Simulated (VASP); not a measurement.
Write the native input for VASP 6.6.1 that does the following.

| Property | Result |
| --- | --- |
| Task | dielectric tensor |
| Functional | r2SCAN |
| Potentials or basis | VASP PAW PBE potentials, release 64 (Pb_d, S) |
| Cutoff | 520 eV |
| k mesh | 6 × 6 × 6 |
| Occupations | gaussian, width 0.01 eV |
| Spin | no spin polarisation |
| Dipole correction | no |
| Further INCAR settings | ALGO = Normal; EDIFF = 1e-08 |

The structure of PbS lies in POSCAR:

```
PbS
1.0
    0.0000000000      3.1067219832      3.1067219832
    3.1067219832      0.0000000000      3.1067219832
    3.1067219832      3.1067219832      0.0000000000
Pb S
1 1
Direct
    0.0000000000      0.0000000000      0.0000000000
    0.5000000000      0.5000000000      0.5000000000
```

This cell differs from its parent crystal: strain +4.0%.

One way to write it, as run:

INCAR

```
SYSTEM = PbS
  ALGO = Normal
  EDIFF = 1E-8
  ENCUT = 520
  ISIF = 2
  ISMEAR = 0
  LASPH = .True.
  LCALCEPS = .True.
  LCHARG = .False.
  LMIXTAU = .True.
  LREAL = .False.
  LWAVE = .False.
  METAGGA = R2SCAN
  NELM = 60
  PREC = Accurate
  SIGMA = 0.01
```

KPOINTS

```
k-points
0
Gamma
  6 6 6
  0 0 0
```

Potentials or basis: VASP PAW PBE potentials, release 64 (Pb_d, S).

Launch:

```bash
$ cat potpaw_PBE.64/Pb_d/POTCAR potpaw_PBE.64/S/POTCAR > POTCAR
$ mpirun -np 1 vasp_std > vasp.out
```

It gave:

```
Band gap on the k mesh                  : 1.05 eV
Electronic dielectric tensor (diagonal) : 12.08
Born charges (mean of the diagonal)     : Pb +4.34; S -4.34 e
```

Caveat: the cell differs from its parent crystal (strain +4.0%); spin-orbit coupling is left out, which moves the levels of the heavy elements.

Run time: 54 min on 1 thread of AMD EPYC 9R45 96-Core Processor (Zen 5), with other jobs on the host, peak memory 0.39 GiB.

Checking the settings:

There is a warning in the output of the VASP run above:

```
One or more components of EFIELD_PEAD are too large for comfort. In
all probability, you are too near to the onset of Zener tunneling.
Possible SOLUTIONS:
) Choose a smaller electric field.
) Use a less dense grid of k-points.
```

The finite field is too strong for this gap and k mesh. Near the onset of Zener tunnelling the polarised state is no longer stable, and the response needn't be linear. A weaker field also needs a tight EDIFF, as the signal shrinks with it.

The run was repeated with this line in the INCAR, and nothing else changed:

```
EFIELD_PEAD = 0.002 0.002 0.002
```

The warning no longer appears.

|  | first run | second run |
| --- | --- | --- |
| electronic dielectric constant, mean of the diagonal | 12.08 | 12.13 |
| largest Born charge in size, mean of the diagonal (e) | 4.34 | 4.43 |

With the change the largest Born charge rises by 0.09 e. The weaker field's signal is nearer the noise of the electronic convergence, so the difference is a guide to the uncertainty rather than a correction.

Both runs used VASP 6.6.1, the later one in a build with local bug fixes that don't change this comparison. The second took 22 min on one core of an Intel Xeon 6975P-C, on a shared host.
